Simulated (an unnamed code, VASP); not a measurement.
## One calculation of Sr2CaZnC6N6, two programs

Contents of INCAR:

```
ALGO     = Normal         # electronic algorithm
EDIFF    = 1E-6           # SCF threshold, eV
ENCUT    = 1330           # plane-wave cutoff, eV
GGA      = PE             # functional
GGA_COMPAT= False        
ISIF     = 2              # what is computed and relaxed
ISMEAR   = 0              # smearing method
LASPH    = True           # aspherical terms in the spheres
LCHARG   = True           # write CHGCAR
LELF     = True           # ELF
LREAL    = Auto         
LVHAR    = True         
LWAVE    = False          # write WAVECAR
NBANDS   = 62             # bands
NELM     = 120            # most SCF steps
PREC     = Accurate       # precision mode
SIGMA    = 0.1            # smearing width, eV
```

Contents of KPOINTS:

```
k-points
0
Gamma
  4 4 4
```

The input POSCAR:

```
Sr2CaZnC6N6
1.0
    0.0000000000      5.2835000000      5.2835000000
    5.2835000000      0.0000000000      5.2835000000
    5.2835000000      5.2835000000      0.0000000000
Sr Ca Zn C N
2 1 1 6 6
Direct
    0.2500000000      0.2500000000      0.2500000000
    0.7500000000      0.7500000000      0.7500000000
    0.0000000000      0.0000000000      0.0000000000
    0.5000000000      0.5000000000      0.5000000000
    0.8007002900      0.1992997100      0.1992997100
    0.1992997100      0.8007002900      0.1992997100
    0.1992997100      0.1992997100      0.8007002900
    0.1992997100      0.8007002900      0.8007002900
    0.8007002900      0.1992997100      0.8007002900
    0.8007002900      0.8007002900      0.1992997100
    0.6899782300      0.3100217700      0.3100217700
    0.3100217700      0.6899782300      0.3100217700
    0.3100217700      0.3100217700      0.6899782300
    0.3100217700      0.6899782300      0.6899782300
    0.6899782300      0.3100217700      0.6899782300
    0.6899782300      0.6899782300      0.3100217700
```

Input for the unnamed code:

```yaml
crystal:
  lattice:
    - [0.0, 5.2835, 5.2835]
    - [5.2835, 0.0, 5.2835]
    - [5.2835, 5.2835, 0.0]
  atoms:
    - { symbol: Sr, position: [0.25, 0.25, 0.25] }
    - { symbol: Sr, position: [0.75, 0.75, 0.75] }
    - { symbol: Ca, position: [0.0, 0.0, 0.0] }
    - { symbol: Zn, position: [0.5, 0.5, 0.5] }
    - { symbol: C, position: [0.80070029, 0.19929971, 0.19929971] }
    - { symbol: C, position: [0.19929971, 0.80070029, 0.19929971] }
    - { symbol: C, position: [0.19929971, 0.19929971, 0.80070029] }
    - { symbol: C, position: [0.19929971, 0.80070029, 0.80070029] }
    - { symbol: C, position: [0.80070029, 0.19929971, 0.80070029] }
    - { symbol: C, position: [0.80070029, 0.80070029, 0.19929971] }
    - { symbol: "N", position: [0.68997823, 0.31002177, 0.31002177] }
    - { symbol: "N", position: [0.31002177, 0.68997823, 0.31002177] }
    - { symbol: "N", position: [0.31002177, 0.31002177, 0.68997823] }
    - { symbol: "N", position: [0.31002177, 0.68997823, 0.68997823] }
    - { symbol: "N", position: [0.68997823, 0.31002177, 0.68997823] }
    - { symbol: "N", position: [0.68997823, 0.68997823, 0.31002177] }
basis:
  ecutwfc: 420
kpoints:
  mp_grid: { grid: [4, 4, 4] }
hamiltonian:
  xc: pbe
scf:
  occupations: { method: gaussian, width: 0.1 }
  lower_state_search: "off"
output:
  forces: true
  stress: true
  eigenvalues: true
```

Alike in both runs: task single point; functional PBE; k mesh 4 × 4 × 4; occupations gaussian, width 0.1 eV; no spin polarisation.

```csv
,VASP,unnamed code
version,VASP 6.6.1,unnamed code
potentials or method,"VASP PAW PBE potentials, release 64 (Sr_sv, Ca_sv, Zn, C_h, N_h)","scalar-relativistic, plane waves, PAW"
plane-wave cutoff (eV),1330,420
valence electrons in the cell,96,96
```

|  | VASP | unnamed code | unnamed code less VASP |
| --- | --- | --- | --- |
| gap on the k mesh at the Fermi level (eV) | none | none | - |
| pressure (GPa) | 13.2 | 13.4 | +0.14 |
| rms of the force components (eV/Å) | 0.924 | 0.915 | -0.0090 |

Atom by atom the forces differ by 0.015 eV/Å (rms over components). A gap of «none» marks a metal or a gap that the smearing closes.

Follow-up:

There is a fault in the input of the VASP run above. LREAL = Auto evaluates the projectors on a real-space grid. That approximation is meant to save time in large cells, and LREAL = .FALSE. avoids its error.

The run was repeated with this line in the INCAR, and nothing else changed:

```
LREAL = .FALSE.
```

|  | first run | second run |
| --- | --- | --- |
| energy per atom, σ → 0 (eV) | -6.4878 | -6.4843 |
| pressure (GPa) | 13.25 | 13.48 |
| largest force on an atom (eV/Å) | 2.564 | 2.575 |

With the change the energy per atom rises by 0.0035 eV and the pressure rises by 0.23 GPa. As far as this setting goes, the second run's values are the better ones. The other settings and the input cell are as before, and weren't tested.

Both runs used VASP 6.6.1, the later one in a build with local bug fixes that don't change this comparison.

Command lines:

- VASP: `mpirun -np 1 vasp_std > vasp.out`
- unnamed code: `dft run input.yaml --threads 1 --pin off --max-ram 2560MiB --backend cpu --events-out ev --progress --plain --runs-dir out`
